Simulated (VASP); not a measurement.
Wanted: the native input for a VASP 6.6.1 run.

| Quantity | Value |
| --- | --- |
| Task | G0W0 quasiparticle levels |
| Functional | LDA |
| Potentials or basis | VASP PAW LDA potentials, release 64 (Pb_d_GW, Se_GW) |
| Cutoff | 500 eV |
| k mesh | 2 × 2 × 2 |
| Occupations | gaussian, width 0.01 eV |
| Spin | no spin polarisation |
| Dipole correction | no |
| GW scheme | G0W0 |
| GW iterations | 1 |
| Cutoff of the response function | 60 |
| Frequency points | 48 |
| Empty bands | 30 |
| Further INCAR settings | ALGO = EVGW0; EDIFF = 1e-08; NBANDS = 41 |

The system is PbSe.

```
CELL_PARAMETERS angstrom
0.00000 3.42320 3.42320
3.42320 0.00000 3.42320
3.42320 3.42320 0.00000
ATOMIC_POSITIONS crystal
Pb 0.00000 0.00000 0.00000
Se 0.25000 0.25000 0.25000
```

The input as run:

POSCAR

```
PbSe
1.0
    0.0000000000      3.4232041400      3.4232041400
    3.4232041400      0.0000000000      3.4232041400
    3.4232041400      3.4232041400      0.0000000000
Pb Se
1 1
Direct
    0.0000000000      0.0000000000      0.0000000000
    0.2500000000      0.2500000000      0.2500000000
```

INCAR.step1

```
PREC = Accurate
ENCUT = 500
EDIFF = 1E-8
ISMEAR = 0
SIGMA = 0.01
LREAL = F
LASPH = T
NELM = 80
ALGO = Normal
LWAVE = T
LCHARG = F
```

INCAR.step2

```
PREC = Accurate
ENCUT = 500
EDIFF = 1E-8
ISMEAR = 0
SIGMA = 0.01
LREAL = F
LASPH = T
NELM = 1
ALGO = Exact
LWAVE = T
LCHARG = F
NBANDS = 41
LOPTICS = T
ISTART = 1
```

INCAR.step3

```
PREC = Accurate
ENCUT = 500
EDIFF = 1E-8
ISMEAR = 0
SIGMA = 0.01
LREAL = F
LASPH = T
ALGO = EVGW0
LWAVE = F
LCHARG = F
NELMGW = 1
NBANDS = 41
ENCUTGW = 60
NOMEGA = 48
PRECFOCK = Fast
ISTART = 1
NBANDSGW = 19
```

KPOINTS

```
regular mesh
0
Gamma
  2 2 2
```

Potentials or basis: VASP PAW LDA potentials, release 64 (Pb_d_GW, Se_GW).

Launch:

```sh
$ cat potpaw_LDA.64/Pb_d_GW/POTCAR potpaw_LDA.64/Se_GW/POTCAR > POTCAR
$ cp INCAR.step1 INCAR
$ mpirun -np 1 vasp_std > vasp.out
$ cp INCAR.step2 INCAR
$ mpirun -np 1 vasp_std > vasp.out
$ cp INCAR.step3 INCAR
$ mpirun -np 1 vasp_std > vasp.out
```

It gave:

The band gap on the k mesh, mean-field level is 1.01 eV, direct and the quasiparticle gap is 2.48 eV. The least direct quasiparticle gap is 2.48 eV.

Caveat: the k points lie up to 0.79 Å⁻¹ apart; screening cutoff and mesh are small and nothing is extrapolated, so the quasiparticle values aren't converged; spin-orbit coupling is left out, which moves the levels of the heavy elements.

Run time: 43 s on 1 thread of Intel(R) Xeon(R) 6975P-C (Granite Rapids) (shared host), peak memory 0.62 GiB.

A closer look at the VASP input:

The output of the VASP run above holds a warning:

```
Automatic setting of frequency mesh for GW failed. Frequency mesh
properly not suitable for determining QP energies. Consider
increasing number of kpoints.
```

The frequency grid, with NOMEGA = 48 and OMEGAMAX left to VASP, is too coarse for a Kohn–Sham gap of 1.01 eV. The warning speaks of k-points, but it appears when OMEGAMAX/NOMEGA is more than about half the Kohn–Sham gap, and a denser frequency grid ends it on the same k mesh.

So the calculation was run again with these lines in the INCAR, and nothing else changed:

```
NOMEGA = 96
OMEGAMAX = 30
```

The warning no longer appears. A third run, with NOMEGA = 192, tests whether that is enough.

|  | first run | second run | third run |
| --- | --- | --- | --- |
| quasiparticle gap (eV) | 2.48 | 1.55 | 1.54 |

The coarse grid made the gap 0.93 eV wider than the second run's. Refining further moves it by only 0.01 eV, so about 1.54 eV is the value to keep from these settings. The k mesh, the bands and the response cutoff are unchanged, so this says nothing about their convergence.

All runs used VASP 6.6.1, the later ones in a build with local bug fixes that don't change this comparison. The second took 48 s on one core of an Intel Xeon 6975P-C, on a shared host.
